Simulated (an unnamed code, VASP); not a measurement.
# C (Diamond): VASP beside the unnamed code, part 2 of 2

One calculation is typed for both programs; each brings its own data sets. How far apart do they land? The cell is taken from a series of runs on this material, whose earlier steps may have relaxed, scaled, displaced or heated it; both programs get it as it stands.

VASP 6.6.1 and the unnamed code.

So far: The starting structure; VASP: G0W0 gap, PBE0 form with 5 % exact exchange.

### Step 3. The unnamed code: G0W0 gap, PBE0 form with 5 % exact exchange

Level of this step: the unnamed code beside VASP: G0W0 on Kohn-Sham DFT, plane waves, PBE0 form with 5 % exact exchange (unnamed code).

The unnamed code runs on its PAW soft_1 files.

The same cell, functional and mesh now go to the unnamed code, which takes its cutoff from its data sets.

File input.yaml:

```yaml
crystal:
  lattice:
    - [0.0, 1.78337, 1.78337]
    - [1.78337, 0.0, 1.78337]
    - [1.78337, 1.78337, 0.0]
  atoms:
    - { symbol: C, position: [0.0, 0.0, 0.0] }
    - { symbol: C, position: [0.25, 0.25, 0.25] }
kpoints:
  mp_grid: { grid: [10, 10, 10] }
hamiltonian:
  xc: { exchange: pbe, correlation: pbe, exx: { coeff: 0.05 } }
  pseudopotentials: { kind: paw, paw: { folder: soft_1 } }
scf:
  occupations: { method: fixed }
gw:
  n_empty_bands: 47
  ecut_chi: 150.0
  qp_bands: [v2, c2]
  qp_kpoints: band_edges
  screening: { model: contour_deformation }
```

Run with:

```bash
$ dft run input.yaml --threads 3 --pin off --max-ram 92160MiB --backend cuda --events-out ev --progress --plain --runs-dir out --devices 1 --max-vram 13GiB
```

Numbers of over 12 decimals in the logs are rounded to 6 here.

Log:

```text
GPUs: using 1 of 1 available (devices: 1).
Engine: dft, x86_64-unknown-linux-gnu
Pseudopotentials: kind: paw
Pseudopotential: C, paw, valence charge 4, recommended cutoff 420 eV (normal), soft_1/C.paw
Functional definition: unnamed
  parameter a_1 = 0.05
  exchange = (1 - a_1)*pbe_x + a_1*exact_x
  correlation = pbe_c
davidson cushion auto → on  (no smearing: the cushion is to keep the highest requested band from converging to the state above it; pin scf.eigensolver.cushion to override)
device memory: the entry about to start is reckoned to put 0.5 GiB on a device that reports 53.3 GiB free (of which the cap on the GPU budget leaves the run 13.0 GiB)
GPU FFT provider: cuFFT
GPU libraries: cuBLAS 13.8.2, cuFFT 12.4.0, cuSOLVER 12.3.4
Crystal: 2 atoms, lattice volume = 11.344 Å³
Basis set: ecut = 420 eV, 229 PW (Γ)
Bands: 8, of which v1, the nominal top of the filled ones, is band 4 counted from 1 (3 counted from 0)
Symmetry: 48 space group operations
Space group: Fd-3m (ITA 227), of the structure as read, at distance tolerance 2.2e-5 Å
k-points: 47 of 1000
Non-local potential: C, projectors of the file, l = 0: 2, l = 1: 2, l = 2: 1
PAW form: soft (Blöchl's): semilocal exchange-correlation on the pseudo side does not see the compensation charge
PAW frozen core: C, regenerated for the run's functional, and the local potential with it (the file was generated under x = pbe(κ = 0.804, μ = 0.219515), c = pbe(β = 0.066725))
PAW one-centre angular grid: C, 110 points (default); XC on 64 Gauss nodes
Initial density: superposition of atomic densities (chi_scale 0.1, normalization cell)
Initial wavefunctions: pseudopotential atomic-orbital guess
GPU buffer pool allocated for 5832 grid points (all kernels)
GPU transforms: local potential and band sums: pruned to the plane-wave sphere, on 18×18×18
Functional: x = pbe(κ = 0.804, μ = 0.219515), c = pbe(β = 0.066725), warm-up for x = 0.95 pbe(κ = 0.804, μ = 0.219515) + 0.05 exact, c = pbe(β = 0.066725)
SCF iter   1: F=—  HF=-502.166728 eV  |F-HF|=—  |Δ(HF+E_count)|=         —  Δρ=1.39e-1  dr2=1.55e0  ethr=1.00e-1  ⟨swp⟩=3.7  Hψ=1356  notcnv=0
preconditioner: auto → none  [insulator: Δε(μ)=4.847 eV  Ē_g=19.617 eV  n_scr=0 (ndim 8)  ℏωp=31.2 eV  f_vac=0.000]
SCF iter   2: F=—  HF=-501.665486 eV  |F-HF|=—  |Δ(HF+E_count)|=   5.01e-1  Δρ=5.58e-2  dr2=2.19e-1  ethr=1.93e-2  ⟨swp⟩=2.0  Hψ=940  notcnv=0
iter 3 solved again at ethr=1.57e-5 eV; its pass at ethr=2.73e-3 eV (dr2=1.26e-3 eV) is discarded
SCF iter   3: F=-501.614384 eV  HF=-501.613834 eV  |F-HF|=5.50e-4  |Δ(HF+E_count)|=   5.17e-2  Δρ=5.61e-3  dr2=1.15e-3  ethr=1.57e-5  ⟨swp⟩=3.0  Hψ=2120  notcnv=0
SCF 1 stopped early in 3 iterations: F = -501.614384 eV  dr2 = 1.15e-3
  greatest PAW one-centre occupation: 0.647 electrons in one spin orbital (limit 2), on the C atom at site 1 (counted from 0), in its partial waves of l = 0
device memory: the entry about to start is reckoned to put 1.3 GiB on a device that reports 55.9 GiB free (of which the cap on the GPU budget leaves the run 13.0 GiB)
GPU FFT provider: cuFFT
GPU libraries: cuBLAS 13.8.2, cuFFT 12.4.0, cuSOLVER 12.3.4
Initial density: handed on by an earlier stage of this run
Initial wavefunctions: those handed on with the density
GPU buffer pool allocated for 5832 grid points (all kernels)
GPU transforms: local potential and band sums: pruned to the plane-wave sphere, on 18×18×18
Functional: x = 0.95 pbe(κ = 0.804, μ = 0.219515) + 0.05 exact, c = pbe(β = 0.066725)
Exchange kernel: α = 0.0500, full range, Wigner–Seitz truncation, v(0) = 17501.7596 eV·Å³, q-mesh 10×10×10, nearest image of the exchange supercell L = 25.22 Å, pair-density grid 12×12×12, without the augmentation charges, whose exchange is taken in its separable form by FFT convolution over the k-point mesh (sized by the pseudopotential files, 15×15×15 at the most), smooth part of the exact exchange by density-matrix convolution in up to 1.52 GiB of GPU memory as planned if the GPU has room (build and FFT work areas not counted)
Frozen-core exchange: fock
SCF iter   1: F=—  HF=-501.661123 eV  |F-HF|=—  |Δ(HF+E_count)|=         —  Δρ=7.47e-3  dr2=2.16e-3  ethr=1.43e-4  ⟨swp⟩=3.3  Hψ=1233  notcnv=0
preconditioner: auto → none  [insulator: Δε(μ)=4.533 eV  Ē_g=20.302 eV  n_scr=0 (ndim 8)  ℏωp=31.2 eV  f_vac=0.000]
SCF iter   2: F=—  HF=-501.661335 eV  |F-HF|=—  |Δ(HF+E_count)|=   2.12e-4  Δρ=3.45e-3  dr2=6.18e-4  ethr=2.46e-5  ⟨swp⟩=2.0  Hψ=940  notcnv=0
SCF iter   3: F=—  HF=-501.661429 eV  |F-HF|=—  |Δ(HF+E_count)|=   9.45e-5  Δρ=1.04e-4  dr2=8.79e-7  ethr=5.27e-6  ⟨swp⟩=2.9  Hψ=983  notcnv=0
SCF iter   4: F=-501.661472 eV  HF=-501.661472 eV  |F-HF|=2.91e-8  |Δ(HF+E_count)|=   4.34e-5  Δρ=3.43e-5  dr2=4.54e-8  ethr=3.95e-9  ⟨swp⟩=3.7  Hψ=1396  notcnv=0
SCF 2 converged in 4 iterations: F = -501.661472 eV  dr2 = 4.54e-8
hybrid outer 1: dexx = +2.252e-5 eV, tail = 1.12e-7 eV
GPU FFT provider: cuFFT
[...]
[... further progress lines ...]
device memory: the entry about to start is reckoned to put 0.2 GiB on a device that reports 53.6 GiB free (of which the cap on the GPU budget leaves the run 13.0 GiB)
NSCF: frozen V_eff on 1 k-points
device memory: the entry about to start is reckoned to put 0.2 GiB on a device that reports 53.6 GiB free (of which the cap on the GPU budget leaves the run 13.0 GiB)
NSCF: frozen V_eff on 1 k-points
hybrid SCF converged: 2 outer / 6 inner (+3 warm-up), last move |dexx| = 6.83e-11 eV, tail = 6.05e-9 eV
Stability not checked: this state was not tested for a lower state beside it, because the functional holds exact exchange (a hybrid, or Hartree-Fock), whose exchange loop this test does not read (fock_operator; see scf.lower_state_search)
Free energy (F): -501.661473 eV
Frozen-core exchange: fock
Harris-Foulkes:  -501.661473 eV  (|F-HF|=3.53e-9)
Internal energy: -501.661473 eV  (E = F + TS)
E sigma→0 (E₀):  -501.661473 eV
Fermi energy:    13.155102 eV
--- Per-component energies (eV) ---
  E_band       = 31.902490
  E_kinetic    = 179.721134
  E_local      = -110.090941  (includes V_loc(G=0)·N_el)
  E_nonlocal   = 45.610663
  E_hartree    = 26.406602
  E_xc         = -91.171965
  E_vxc        = -112.581474  (∫ρ·V_xc dr)
  E_exx        = -4.317384  (= α·E_x^exact, valence–valence)
  E_paw        = -199.851376  (= ΣΔE_a)
  E_vpaw       = -14.935326  (= ΣTr[D̂ρ^β])
  E_aug_tail   = 0.000043  (compensation charges beyond the density's cutoff)
  E_ewald      = -347.961363
  E_core_change = -0.006885  (= ΣΔE_core)
  E_smearing   = -0.000000  (= −TS)
  E_closure    = 0.000000  (closes the sum)
  Σ components = -501.661473   (vs F -501.661473, Δ=-5.68e-14)
--- Band table (eV; the first three rows and the last of 47) ---
  k-point 0: bands = ["-8.7602", "13.1551", "13.1551", "13.1551", "19.1605", "19.1605"]
  k-point 1: bands = ["-8.4787", "11.4489", "12.7012", "12.7012", "19.7565", "19.7565"]
  k-point 2: bands = ["-7.6395", "8.1715", "11.8041", "11.8041", "20.9088", "20.9088"]
  k-point 46: bands = ["0.8065", "0.8065", "4.8710", "4.8710", "22.9769", "22.9769"]
  guard bands above this table: 2 of the run's 8 bands. The solve was not asked for them (output.publish_guard_bands: true or output.eigenvalues: true publishes all)
--- G₀W₀: contour deformation, 6 samples at zero and on the imaginary axis and 2 off it, 1000 q-points, 47 empty bands' worth ---
  eigenvalues of the whole cell's RPA ε∞ on this k-mesh (on a slab, of 1 + 4πα/V) = 5.3366, 5.3366, 5.3366; static W/v taken at q = 0 is 0.187387
  bands read: the sum over 51 bands ends inside a degenerate multiplet in 3 slots, whose members it reads at an even weight; the widest, k=30: bands 51 to 52 (counted from 1) at 1/2 each
  gw.qp_kpoints: band_edges: 17 of 47 stored k-points solved, in 1 pass; an edge of the gap read off the rows below is read off those points alone
    valence top: of the k-points left out ik 7 came nearest to being solved in a further pass, in band 4 (counted from 1, as in the quasiparticle table): it holds the edge there only if its correction is more favourable than any solved in that band by at least 1.369 eV; those differ by 0.424 eV
    conduction bottom: of the k-points left out ik 23 came nearest to being solved in a further pass, in band 5 (counted from 1, as in the quasiparticle table): it holds the edge there only if its correction is more favourable than any solved in that band by at least 0.594 eV; those differ by 0.543 eV
    ik  band        ε_KS         Σx   Σc(E_QP)       V_xc       Z   E_QP_lin       E_QP  E_QP is
     0     3     13.1551   -20.0801     1.6892   -17.9374  0.8343    12.7010    12.7017  root
     0     4     13.1551   -20.0801     1.6892   -17.9374  0.8343    12.7010    12.7017  root
     0     5     19.1605   -10.2563    -4.9301   -16.1330  0.8343    20.1108    20.1073  root
     0     6     19.1605   -10.2563    -4.9301   -16.1330  0.8343    20.1108    20.1073  root
     1     3     12.7012   -20.0642     1.7922   -17.8029  0.8331    12.2313    12.2320  root
     1     4     12.7012   -20.0642     1.7922   -17.8029  0.8331    12.2313    12.2320  root
     1     5     19.7565   -10.2178    -5.0910   -16.2774  0.8322    20.7291    20.7251  root
     1     6     19.7565   -10.2178    -5.0910   -16.2774  0.8322    20.7291    20.7251  root
     2     3     11.8041   -20.2300     2.0725   -17.6383  0.8304    11.2838    11.2848  root
     2     4     11.8041   -20.2300     2.0725   -17.6383  0.8304    11.2838    11.2848  root
     2     5     20.9088    -9.9057    -5.4607   -16.3842  0.8279    21.9316    21.9266  root
     2     6     20.9088    -9.9057    -5.4607   -16.3842  0.8279    21.9316    21.9266  root
     3     3     10.9923   -20.4957     2.3631   -17.5578  0.8275    10.4162    10.4176  root
     3     4     10.9923   -20.4957     2.3631   -17.5578  0.8275    10.4162    10.4176  root
     3     5     21.7473    -9.4269    -5.7140   -16.1716  0.8263    22.7836    22.7780  root
     3     6     21.7473    -9.4269    -5.7140   -16.1716  0.8263    22.7836    22.7780  root
     4     3     10.4661   -20.7003     2.5577   -17.5302  0.8256     9.8522     9.8538  root
     4     4     10.4661   -20.7003     2.5577   -17.5302  0.8256     9.8522     9.8538  root
     4     5     22.0419    -9.0439    -5.7647   -15.8148  0.8277    23.0535    23.0481  root
     4     6     22.0419    -9.0439    -5.7647   -15.8148  0.8277    23.0535    23.0481  root
     5     3     10.2863   -20.7745     2.6246   -17.5247  0.8249     9.6594     9.6611  root
     5     4     10.2863   -20.7745     2.6246   -17.5247  0.8249     9.6594     9.6611  root
     5     5     22.0801    -8.9085    -5.7572   -15.6571  0.8287    23.0767    23.0715  root
     5     6     22.0801    -8.9085    -5.7572   -15.6571  0.8287    23.0767    23.0715  root
[...]
43     3      6.0026   -21.0524     3.7430   -16.4676  0.8058     5.1559     5.1609  root
    43     4      6.0026   -21.0524     3.7430   -16.4676  0.8058     5.1559     5.1609  root
    43     5     19.7276    -8.8815    -5.1575   -14.6290  0.8416    20.3191    20.3176  root
    43     6     19.7276    -8.8815    -5.1575   -14.6290  0.8416    20.3191    20.3176  root
    46     3      4.8710   -20.8025     4.0087   -15.9163  0.7982     3.9870     3.9935  root
    46     4      4.8710   -20.8025     4.0087   -15.9163  0.7982     3.9870     3.9935  root
    46     5     22.9769    -8.3542    -5.8845   -15.0128  0.8278    23.7546    23.7509  root
    46     6     22.9769    -8.3542    -5.8845   -15.0128  0.8278    23.7546    23.7509  root
```

Run time: 58 s. Hardware: 1 × NVIDIA H100 80GB HBM3 (shared by up to 6 runs) with 3 threads of AMD EPYC 7R13 (Zen 3), shared host; peak memory 1.2 GiB.

Reading the cycles: dr2 is the Hartree energy of the density residual (eV), the measure of convergence; HF is the Harris–Foulkes estimate of the energy, which meets the free energy F at convergence.

### Step 4. Differences

Known differences besides the potentials themselves: exact exchange at q = 0 is treated differently, which shows on coarse meshes; VASP keeps PBE cores, the unnamed code makes them for the functional; fixed occupations in the unnamed code, narrow Gaussian smearing in VASP; the cutoff is 420 eV in the unnamed code and 440 eV in VASP; the unnamed code integrates over frequency by contour deformation, VASP on a grid of NOMEGA points; the unnamed code's G0W0 levels solve the quasiparticle equation, VASP's are linearised. Total energies have different zeros and are not compared.

The two programs side by side:

```tsv
quantity	unnamed code	VASP	difference
G0W0 gap on the mesh (eV)	5.54	5.93	-0.40
Kohn-Sham gap under it (eV)	4.55	6.07	-1.52
```

### Step 5. Summary of results

```json
{"difference in G0W0 gap on the mesh (G0W0 gap, PBE0 form with 5 % exact exchange)": "-0.40 eV"}
```

What this shows: The difference in G0W0 gap on the mesh is -0.40 eV (G0W0 gap, PBE0 form with 5 % exact exchange). Part of the difference in the G0W0 gap can come from VASP's linearised levels. Such differences can come from data sets, numerical settings and the points named under the comparisons, not from the functional's error against experiment.

### Correction: the share of exact exchange, and the frequency grid

The input and log of the run discussed here aren't shown above.

The two programs did not start from the same functional. The comparison was meant to have 5 % exact exchange, as the headings say and as the unnamed code was given, but the INCAR of VASP's G0W0 run has AEXX = 0.25. That is a valid input, so VASP had no reason to object, and the first comparison says nothing about the programs. The ground state, the empty bands and the GW step all have to be run again with the right share.

The frequency grid is coarse too. NOMEGA = 64 has to cover frequencies up to 353 eV, and near 10 eV its points are 0.83 eV apart. A coarse grid also brings a wide broadening, because the default CSHIFT goes as OMEGAMAX/NOMEGA, and that shifts the quasiparticle levels.

The cure is more frequencies, with the end of the grid's dense part (OMEGAMAX) set by hand. CSHIFT is fixed as well, or the broadening would change with every grid. After a fresh ground state and empty bands, the GW step runs with these changes:

```diff
-AEXX = 0.25
+AEXX = 0.05
-NOMEGA = 64
+NOMEGA = 384
+MAXMEM = 1400
+OMEGAMAX = 30
+CSHIFT = 0.2
```

MAXMEM only caps each rank's memory. All runs of the test:

| run | NOMEGA | OMEGAMAX (eV) | CSHIFT (eV) | spacing near 10 eV (eV) | gap (eV) |
| --- | --- | --- | --- | --- | --- |
| first run | 64 | default | default | 0.83 | 5.934 |
| with AEXX mended | 64 | default | default | 0.83 | 5.491 |
| test | 192 | 30 | 0.4 | 0.31 | 5.490 |
| test | 192 | 30 | 0.2 | 0.31 | 5.485 |
| rerun | 384 | 30 | 0.2 | 0.15 | 5.485 |

Doubling the grid from 192 to 384 points moves the gap by under 1 meV. Halving the broadening from 0.4 to 0.2 eV moves it by 5 meV. So the frequency integration is now good to about 0.02 eV. The first run was on 8 MPI ranks of Intel Xeon Platinum 8488C (Sapphire Rapids), shared host. The new runs used another build of VASP 6.6.1, on 14 MPI ranks of AMD EPYC (Zen 4) in a virtual machine, shared host.

The quasiparticle gap on this mesh is 5.48 eV, not 5.93 eV: the first set-up put it 0.45 eV (8 %) too high. The reruns keep the bands, response cutoff and k mesh of the first, so they say nothing about convergence in those.

Beside the unnamed code, whose run is unchanged:

| quantity (eV) | unnamed code | VASP, first | VASP, rerun | difference, first | difference, rerun |
| --- | --- | --- | --- | --- | --- |
| G0W0 gap | 5.54 | 5.93 | 5.48 | -0.40 | +0.05 |
| starting gap | 4.55 | 6.07 | 4.55 | -1.52 | +0.01 |

The two programs' G0W0 gaps were 0.40 eV apart, and now are 0.05 eV apart. Most of the first difference came from VASP's set-up.

[Lines on the potential files, build, host, timing and source positions are cut from VASP's logs without a mark.]

[Logs are printed without paths, hosts, clocks, repeated set-up lines and the standing remarks that a program may print on its own settings, such as how far it seeks lower states.]

[Hosts, paths, dates, database ids (printed as entryN), source tags and the programs' standing remarks are cut or masked in the printed files.]
